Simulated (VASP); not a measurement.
# NbN (Fm-3m) in VASP: vibrations by perturbation theory with PBEsol

Aim: the vibrations by perturbation theory of NbN with PBEsol.

All numbers are computed with VASP 6.6.1; they aren't measurements. Logs are shortened: lines on timing, memory, paths and dates and some standing lists are left out, and cuts for length are marked.

## Step 1: The cell of the first run

It takes space group Fm-3m (No. 225, cubic). Conventional cell: a = 4.389 Å, b = 4.389 Å, c = 4.389 Å, α = 90.00°, β = 90.00°, γ = 90.00°. Nb (site symmetry m-3m) has 6 N at 2.19 Å within 2.9 Å. N (site symmetry m-3m) has 6 Nb at 2.19 Å within 2.9 Å.

## Step 2: Vibrations by perturbation theory, PBEsol

Input file INCAR:

```
PREC = Accurate ; ENCUT = 520
EDIFF = 1E-8 ; ISMEAR = 1
SIGMA = 0.2 ; LREAL = False
LASPH = True ; NELM = 80
ALGO = Normal ; ISIF = 2
LWAVE = False ; LCHARG = False
GGA = PS ; IBRION = 8
NSW = 1
```

Input file KPOINTS:

```
regular mesh
0
Gamma
  20 20 20
```

Input file POSCAR:

```
NbN
1.0
    0.0000000000      2.1945000000      2.1945000000
    2.1945000000      0.0000000000      2.1945000000
    2.1945000000      2.1945000000      0.0000000000
Nb N
1 1
Direct
    0.5000000000      0.5000000000      0.5000000000
    0.0000000000      0.0000000000      0.0000000000
```

Potentials or basis: VASP PAW PBE potentials, release 64 (Nb_sv, N).

The run is started by

```bash
cat potpaw_PBE.64/Nb_sv/POTCAR potpaw_PBE.64/N/POTCAR > POTCAR
mpirun -np 1 vasp_std > vasp.out
```

OUTCAR:

```text
PREC = Accurate
   ENCUT = 520
   EDIFF = 1E-8
   ISMEAR = 1
   LREAL = False
   LASPH = True
   NELM = 80
   ISIF = 2
   GGA = PS
   IBRION = 8
   NSW = 1

 ion  position               nearest neighbor table
   1  0.500  0.500  0.500-   2 2.19   2 2.19   2 2.19   2 2.19   2 2.19   2 2.19
   2  0.000  0.000  0.000-   1 2.19   1 2.19   1 2.19   1 2.19   1 2.19   1 2.19

  LATTYP: Found a face centered cubic cell.
 ALAT       =     4.3890000000

  Lattice vectors:

 A1 = (   0.0000000000,   2.1945000000,   2.1945000000)
 A2 = (   2.1945000000,   0.0000000000,   2.1945000000)
 A3 = (   2.1945000000,   2.1945000000,   0.0000000000)

Analysis of symmetry for initial positions (statically):
=====================================================================
 Subroutine PRICEL returns:
 Original cell was already a primitive cell.

 Routine SETGRP: Setting up the symmetry group for a
 face centered cubic supercell.

 Subroutine GETGRP returns: Found 48 space group operations
 (whereof 48 operations were pure point group operations)
 out of a pool of 48 trial point group operations.

The static configuration has the point symmetry O_h .

Analysis of symmetry for dynamics (positions and initial velocities):
=====================================================================
 Subroutine PRICEL returns:
 Original cell was already a primitive cell.

 Routine SETGRP: Setting up the symmetry group for a
 face centered cubic supercell.

 Subroutine GETGRP returns: Found 48 space group operations
 (whereof 48 operations were pure point group operations)
 out of a pool of 48 trial point group operations.

The dynamic configuration has the point symmetry O_h .

 Subroutine INISYM returns: Found 48 space group operations
 (whereof 48 operations are pure point group operations),
 and found     1 'primitive' translations

----------------------------------------------------------------------------------------

                                     Primitive cell

  volume of cell :      21.1367

  direct lattice vectors                    reciprocal lattice vectors
     0.000000000  2.194500000  2.194500000    -0.227842333  0.227842333  0.227842333
     2.194500000  0.000000000  2.194500000     0.227842333 -0.227842333  0.227842333
     2.194500000  2.194500000  0.000000000     0.227842333  0.227842333 -0.227842333

  length of vectors
     3.103491663  3.103491663  3.103491663     0.394634497  0.394634497  0.394634497

  position of ions in fractional coordinates (direct lattice)
     0.500000000  0.500000000  0.500000000
     0.000000000  0.000000000  0.000000000

  ion indices of the primitive-cell ions
   primitive index   ion index
                 1           1
                 2           2

----------------------------------------------------------------------------------------

 KPOINTS: regular mesh

Automatic generation of k-mesh.
 Grid dimensions read from file:
 generate k-points for:   20   20   20

 Generating k-lattice:

  Cartesian coordinates                     Fractional coordinates (reciprocal lattice)
    -0.011392117  0.011392117  0.011392117     0.050000000  0.000000000  0.000000000
     0.011392117 -0.011392117  0.011392117     0.000000000  0.050000000  0.000000000
     0.011392117  0.011392117 -0.011392117     0.000000000  0.000000000  0.050000000

  Length of vectors
     0.019731725  0.019731725  0.019731725

  Shift w.r.t. Gamma in fractional coordinates (k-lattice)
     0.000000000  0.000000000  0.000000000

 Subroutine IBZKPT returns following result:
[... 85 lines left out ...]
   NGX = 11   NGY = 11   NGZ = 11

--------------------------------------- Ionic step        1  -------------------------------------------

 number of electron      18.0000002 magnetization

 Free energy of the ion-electron system (eV)
  ---------------------------------------------------
  ext. energy  EPLUGINS =         0.00000000
  ---------------------------------------------------
  free energy    TOTEN  =       -21.90194747 eV

  energy without entropy =      -21.90169839  energy(sigma->0) =      -21.90186445

 E-fermi :  13.8953     XC(G=0): -13.5660

 val. band max:       13.8907832115   @ k =  -0.3000   0.1000   0.0000
 cond. band min:      13.8970908664   @ k =  -0.3000   0.1000   0.0000
 fundamental gap:      0.0063076549
 Fermi energy:        13.8953407810

 k-point     1 :       0.0000    0.0000    0.0000
  band No.  band energies     occupation
      1     -42.3749      2.00000
      2     -18.0499      2.00000
      3     -18.0499      2.00000
      4     -18.0499      2.00000
      5      -3.6796      2.00000
      6      10.5791      2.00000
      7      10.5791      2.00000
      8      10.5791      2.00000
      9      11.8765      2.00000
     10      11.8765      2.00000
     11      11.8765      2.00000
     12      13.7439      1.95645
     13      13.7439      1.95645
[... 354 lines left out ...]
  band No.  band energies     occupation
      1     -42.2567      2.00000
      2     -18.9600      2.00000
      3     -18.1593      2.00000
      4     -18.1211      2.00000
      5      -1.6029      2.00000
      6       5.5004      2.00000
      7       7.0951      2.00000
      8       7.3215      2.00000
      9      14.3347     -0.00805
     10      14.4246     -0.00117
     11      15.2057     -0.00000
     12      18.9326      0.00000
     13      19.8605      0.00000

 [... further k-points ...]

------------------------ aborting loop because EDIFF is reached ----------------------------------------

  FORCE on cell =-STRESS in cart. coord.  units (eV):
  Direction    XX          YY          ZZ          XY          YZ          ZX
  --------------------------------------------------------------------------------------
  -------------------------------------------------------------------------------------
  Total       -0.3325825     -0.3325825     -0.3325825     -0.0000000      0.0000000     -0.0000000
  in kB      -25.2100255    -25.2100255    -25.2100255     -0.0000000      0.0000000     -0.0000000
  external PRESSURE =     -25.2100255 kB  Pullay stress =       0.0000000 kB

 VOLUME and BASIS-vectors are now :
 -----------------------------------------------------------------------------
  energy-cutoff  :      520.00
  volume of cell :       21.14
      direct lattice vectors                 reciprocal lattice vectors
     0.000000000  2.194500000  2.194500000    -0.227842333  0.227842333  0.227842333
     2.194500000  0.000000000  2.194500000     0.227842333 -0.227842333  0.227842333
     2.194500000  2.194500000  0.000000000     0.227842333  0.227842333 -0.227842333

 POSITION                                       TOTAL-FORCE (eV/Angst)
 -----------------------------------------------------------------------------------
      2.19450      2.19450      2.19450        -0.000000      0.000000     -0.000000
      0.00000      0.00000      0.00000         0.000000     -0.000000      0.000000
 -----------------------------------------------------------------------------------
    total drift:                                0.000000     -0.000000      0.000000

  FREE ENERGIE OF THE ION-ELECTRON SYSTEM (eV)
  ---------------------------------------------------
  free  energy   TOTEN  =       -21.9019474748 eV

  energy  without entropy=      -21.9016983907  energy(sigma->0) =      -21.90186445

[... ionic steps 2 to 3 ...]

--------------------------------------- Ionic step        4  -------------------------------------------

------------------------ aborting loop because EDIFF is reached ----------------------------------------

[... ionic steps 5 to 6 ...]

--------------------------------------- Ionic step        7  -------------------------------------------

 Free energy of the ion-electron system (eV)
  ---------------------------------------------------
  ---------------------------------------------------
  free energy    TOTEN  =        -0.23273516 eV

  energy without entropy =       -0.23273516

------------------------ aborting loop because EDIFF is reached ----------------------------------------

 INTERNAL STRAIN TENSOR  FOR ION    2  DIRECTION 1   (eV/Angst):
 -----------------------------------------------------------------------------
     0.08770  0.00000  0.00000
    -0.00000 -0.04491 -0.00000
     0.00000 -0.00000 -0.04491

 INTERNAL STRAIN TENSOR FOR ION    2 for displacements in x,y,z  (eV/Angst):
          X           Y           Z          XY          YZ          ZX
  --------------------------------------------------------------------------------
  x     0.00000     0.00000     0.00000     0.00000     0.00000     0.00000
  y     0.00000     0.00000     0.00000     0.00000     0.00000     0.00000
  z     0.00000     0.00000     0.00000     0.00000     0.00000     0.00000

 SECOND DERIVATIVES (NOT SYMMETRIZED)
 ------------------------------------
               1X          1Y          1Z          2X          2Y          2Z
  1X    -6.993420    0.000000    0.000000    6.993420    0.000000    0.000000
  1Y     0.000000   -6.993420    0.000000    0.000000    6.993420    0.000000
  1Z     0.000000    0.000000   -6.993420    0.000000    0.000000    6.993420
  2X     6.973129    0.000000    0.000000   -6.973129    0.000000    0.000000
  2Y     0.000000    6.973129    0.000000    0.000000   -6.973129    0.000000
  2Z     0.000000    0.000000    6.973129    0.000000    0.000000   -6.973129

 Eigenvectors and eigenvalues of the dynamical matrix
 ----------------------------------------------------

   1 f  =   11.837168 THz    74.375119 2PiTHz  394.845415 cm-1    48.954570 meV
             X         Y         Z           dx          dy          dz
      2.194500  2.194500  2.194500     0.000000    0.362340    0.000000
      0.000000  0.000000  0.000000     0.000000   -0.932046    0.000000
[... 21 lines left out ...]
   6 f/i=    0.005808 THz     0.036491 2PiTHz    0.193723 cm-1     0.024019 meV
             X         Y         Z           dx          dy          dz
      2.194500  2.194500  2.194500     0.000000   -0.932046    0.000000
      0.000000  0.000000  0.000000     0.000000   -0.362340    0.000000

--------------------------------------------------------------------------------------------------------

 ELASTIC MODULI CONTR FROM IONIC RELAXATION (kBar)
 Direction    XX          YY          ZZ          XY          YZ          ZX
 --------------------------------------------------------------------------------
 XX           0.0000      0.0000      0.0000      0.0000      0.0000      0.0000
 YY           0.0000      0.0000      0.0000      0.0000      0.0000      0.0000
 ZZ           0.0000      0.0000      0.0000      0.0000      0.0000      0.0000
 XY           0.0000      0.0000      0.0000      0.0000      0.0000      0.0000
 YZ           0.0000      0.0000      0.0000      0.0000      0.0000      0.0000
 ZX           0.0000      0.0000      0.0000      0.0000      0.0000      0.0000
 --------------------------------------------------------------------------------
```

It took 5.7 min on 1 thread of Intel Xeon 6975P-C (Granite Rapids), shared host; peak memory 0.47 GiB.

Results:

```yaml
Highest_phonon_frequency_at_Γ: 395 cm⁻¹
```

Phonon frequencies in cm⁻¹ (negative: imaginary):
```tsv
q point	frequencies
(0.000, 0.000, 0.000)	0 0 0 395 395 395
```

Caveat: the cell stands under pressure or tension, which shifts response properties; the PAW data sets were made with another functional, which shifts forces and pressure a little.

Refining the calculation:

The output of the VASP run above holds a warning:

```
Your highest band is occupied at some k-points! Unless you are
performing a calculation for an insulator or semiconductor, without
unoccupied bands, you have included TOO FEW BANDS!! Please increase
the parameter NBANDS in file INCAR to ensure that the highest band
is unoccupied at all k-points. It is always recommended to include
a few unoccupied bands to accelerate the convergence of
molecular-dynamics runs (even for insulators or semiconductors),
since the presence of unoccupied bands improves wavefunction
prediction and helps to suppress 'band-crossings'.
```

With 13 bands the highest one wasn't always empty. A run without an empty band can't tell whether further states should be occupied, and if they should, its results are off.

The run was repeated with this line in the INCAR, all else as before:

```
NBANDS = 19
```

The warning no longer appears.

|  | first run | second run |
| --- | --- | --- |
| lowest mode of the calculated cell (cm⁻¹) | 0 | 0 |
| highest mode of the calculated cell (cm⁻¹) | 395 | 395 |

Here the values hardly move, which could only be known by checking.

Both runs used VASP 6.6.1, the later one in a build with local bug fixes. The second took 9.1 min on one core of an Intel Xeon Platinum 8375C, on a shared host.
